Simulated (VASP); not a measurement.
Crystal: Ga2SnO.

```
Ga Sn O
1.0
     3.09150    0.10722    0.02100
     0.21445    6.10921    0.02076
     0.05591    0.02764    8.38430
Ga Sn O
4 2 2
Direct
  0.50013 0.01256 0.67429
  0.55405 0.49379 0.64797
  0.01756 0.25453 0.33714
  0.99886 0.73371 0.32738
  0.02299 0.02731 0.99441
  0.00071 0.51783 0.99471
  0.48953 0.21882 0.49157
  0.50179 0.75887 0.49380
```

The cell was built by a generator and needn't be a form met in nature.

```yaml
Program: VASP 6.6.1
Task: relaxation of cell and atoms
Functional: PBE
Potentials_or_basis: VASP PAW PBE potentials, release 64 (Ga_d, Sn_d, O)
Cutoff: 520 eV
k_mesh: 7 × 4 × 3
Occupations: gaussian, width 0.15 eV
Spin: no spin polarisation
```

At the start: pressure 0.3 GPa; volume 19.77 Å³/atom.

Problem. Where does the relaxation end?

Solution. Over 74 steps the energy falls by 46.4 meV/atom and the volume is 20.35 Å³/atom (+2.9 %); space group P1 (No. 1, to 0.05 Å).

The path:
| step | energy change (eV) | largest force (eV/Å) | pressure (GPa) | volume (Å³) |
| --- | --- | --- | --- | --- |
| 1 | 0.0000 | 0.9127 | 0.30 | 158.15 |
| 3 | -0.2144 | 0.3776 | -0.94 | 159.90 |
| 5 | -0.2632 | 0.3578 | 0.47 | 157.37 |
| 7 | -0.2909 | 0.1688 | -0.08 | 158.18 |
| 9 | -0.3033 | 0.1185 | -0.31 | 158.30 |
| 11 | -0.3081 | 0.1190 | 0.01 | 157.72 |
| 13 | -0.3143 | 0.1115 | -0.34 | 158.69 |
| 15 | -0.3223 | 0.1035 | -0.06 | 158.46 |
| 17 | -0.3259 | 0.1775 | 0.35 | 157.57 |
| 19 | -0.3365 | 0.1239 | 0.14 | 158.51 |
| 21 | -0.3430 | 0.0872 | -0.08 | 159.56 |
| 23 | -0.3448 | 0.2484 | -0.48 | 161.30 |
| 25 | -0.3456 | 0.2017 | -0.32 | 160.88 |
| 27 | -0.3456 | 0.1904 | -0.33 | 160.80 |
| 29 | -0.3487 | 0.1875 | -0.15 | 160.89 |
| 31 | -0.3500 | 0.2027 | 0.15 | 161.04 |
| 33 | -0.3502 | 0.1953 | 0.10 | 161.00 |
| 35 | -0.3546 | 0.0553 | 0.19 | 161.39 |
| 37 | -0.3554 | 0.0661 | -0.01 | 161.60 |
| 39 | -0.3554 | 0.0649 | 0.17 | 161.62 |
| 41 | -0.3566 | 0.0677 | -0.16 | 162.13 |
| 43 | -0.3588 | 0.1196 | 0.09 | 161.37 |
| 45 | -0.3589 | 0.1108 | 0.24 | 161.41 |
| 47 | -0.3597 | 0.0482 | 0.04 | 161.37 |
| 49 | -0.3607 | 0.0609 | -0.28 | 161.84 |
| 51 | -0.3607 | 0.0656 | -0.11 | 161.83 |
| 53 | -0.3617 | 0.0482 | 0.00 | 161.86 |
| 55 | -0.3625 | 0.1102 | 0.07 | 161.92 |
| 57 | -0.3643 | 0.1017 | 0.21 | 162.19 |
| 59 | -0.3673 | 0.0462 | 0.04 | 162.78 |
| 61 | -0.3677 | 0.0598 | -0.25 | 163.00 |
| 63 | -0.3677 | 0.0480 | -0.22 | 162.97 |
| 65 | -0.3682 | 0.0682 | 0.00 | 162.70 |
| 67 | -0.3697 | 0.0500 | -0.15 | 162.50 |
| 69 | -0.3702 | 0.0604 | -0.01 | 162.59 |
| 71 | -0.3703 | 0.0628 | -0.03 | 162.65 |
| 73 | -0.3708 | 0.0683 | -0.12 | 162.88 |
| 74 | -0.3713 | 0.0245 | 0.10 | 162.78 |

Final structure:
```
Ga Sn O
1.0
     3.22602    0.00026    0.01314
     0.01966    6.03437   -0.07527
     0.04418   -0.10373    8.36343
Ga Sn O
4 2 2
Direct
  0.51083 0.00401 0.67099
  0.51126 0.50385 0.66544
  0.01742 0.24875 0.33625
  0.01640 0.74413 0.33632
  0.00432 0.01049 0.96801
  0.00014 0.50998 0.95385
  0.51282 0.24696 0.51492
  0.51241 0.74926 0.51551
```

Run time: the PBE cell relaxation behind this (8 atoms in its input) needed 32 min (wall time) on 4 MPI ranks of Intel Xeon Platinum 8488C (Sapphire Rapids). Launch command: `mpirun -np 4 vasp_std > vasp.out`. The host was shared, so the time is rough.

Refining the calculation:

The output of the VASP run above holds a warning:

```
You have a (more or less) 'small supercell' and for smaller cells
it is recommended to use the reciprocal-space projection scheme!
The real-space optimization is not efficient for small cells and it
is also less accurate ...
Therefore, set LREAL=.FALSE. in the INCAR file.
```

LREAL = Auto evaluates the projectors on a real-space grid. That approximation is meant to save time in large cells, and LREAL = .FALSE. avoids its error.

The run was repeated with this line in the INCAR, and nothing else changed:

```
LREAL = .FALSE.
```

The warning no longer appears.

|  | first run | second run |
| --- | --- | --- |
| relaxed volume per atom (Å³) | 20.35 | 20.46 |

The relaxed cell differs a little between the runs, which may also reflect where each relaxation stopped.

Both runs used VASP 6.6.1, the later one in a build with local bug fixes that don't change this comparison. The second took 84 min on one core of an Intel Xeon 6975P-C, on a shared host.
